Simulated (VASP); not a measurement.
Os:

```xyz
4
Lattice="2.7047 0.0000 0.0000 -1.3524 2.3424 0.0000 0.0000 0.0000 8.8337" Properties=species:S:1:pos:R:3 pbc="T T T"
Os    0.0000    0.0000    0.0000
Os    0.0000    0.0000    4.4168
Os    0.0000    1.5616    2.2084
Os    1.3524    0.7808    6.6253
```

```yaml
Program: VASP 6.6.1
Task: relaxation of cell and atoms
Functional: PBEsol
Potentials_or_basis: VASP PAW PBE potentials, release 64 (Os)
Cutoff: 600 eV
k_mesh: 13 × 13 × 4
Occupations: fermi-dirac, width 0.1 eV
Spin: no spin polarisation
```

At the start: pressure -0.7 GPa; volume 13.99 Å³/atom.

**Question.** Where does the relaxation end?

**Answer.** Over 6 steps the energy falls by 5.1 meV/atom and the volume is 13.97 Å³/atom (-0.2 %); space group P6_3/mmc (No. 194, to 0.05 Å).

Step by step:
| step | energy change (eV) | largest force (eV/Å) | pressure (GPa) | volume (Å³) |
| --- | --- | --- | --- | --- |
| 1 | 0.0000 | 0.0000 | -0.74 | 55.97 |
| 2 | 0.0343 | 0.0000 | 4.34 | 55.41 |
| 3 | -0.0201 | 0.0000 | 0.85 | 55.76 |
| 4 | -0.0201 | 0.0000 | 0.89 | 55.76 |
| 5 | -0.0160 | 0.0000 | -3.19 | 56.29 |
| 6 | -0.0204 | 0.0000 | 0.01 | 55.87 |

Final structure:
```cif
data_structure
_symmetry_space_group_name_H-M 'P 1'
_symmetry_Int_Tables_number 1
_cell_length_a 2.7186
_cell_length_b 2.7186
_cell_length_c 8.7288
_cell_angle_alpha 90.000
_cell_angle_beta 90.000
_cell_angle_gamma 120.000
_cell_volume 55.87
loop_
_atom_site_label
_atom_site_type_symbol
_atom_site_fract_x
_atom_site_fract_y
_atom_site_fract_z
_atom_site_occupancy
Os1 Os 0.00000 0.00000 0.00000 1
Os2 Os 0.00000 0.00000 0.50000 1
Os3 Os 0.33333 0.66667 0.25000 1
Os4 Os 0.66667 0.33333 0.75000 1
```

Caveat: the PAW data sets were made with another functional, which shifts forces and pressure a little.

Cost: the PBEsol cell relaxation behind this (4 atoms in its input) took 5.3 min on one MPI rank of AMD EPYC 7R13 (Zen 3). The command was `mpirun -np 1 vasp_std > vasp.out`. The host was shared with other jobs.

A second look at the settings:

The output of the VASP run above holds a warning:

```
Your highest band is occupied at some k-points! Unless you are
performing a calculation for an insulator or semiconductor, without
unoccupied bands, you have included TOO FEW BANDS!! Please increase
the parameter NBANDS in file INCAR to ensure that the highest band
is unoccupied at all k-points. It is always recommended to include
a few unoccupied bands to accelerate the convergence of
molecular-dynamics runs (even for insulators or semiconductors),
since the presence of unoccupied bands improves wavefunction
prediction and helps to suppress 'band-crossings'.
```

With 20 bands the highest one wasn't always empty. A run without an empty band can't tell whether further states should be occupied, and if they should, its results are off.

The run was repeated with this line in the INCAR, and nothing else changed:

```
NBANDS = 28
```

The warning no longer appears.

|  | first run | second run |
| --- | --- | --- |
| relaxed volume per atom (Å³) | 13.97 | 13.97 |
| relaxed length of the first cell vector (Å) | 2.719 | 2.719 |
| relaxed length of the third cell vector (Å) | 8.729 | 8.729 |

Here the values hardly move, which could only be known by checking.

Both runs used VASP 6.6.1, the later one in a build with local bug fixes. The second took 267 s on one core of an Intel Xeon 6975P-C, on a shared host.
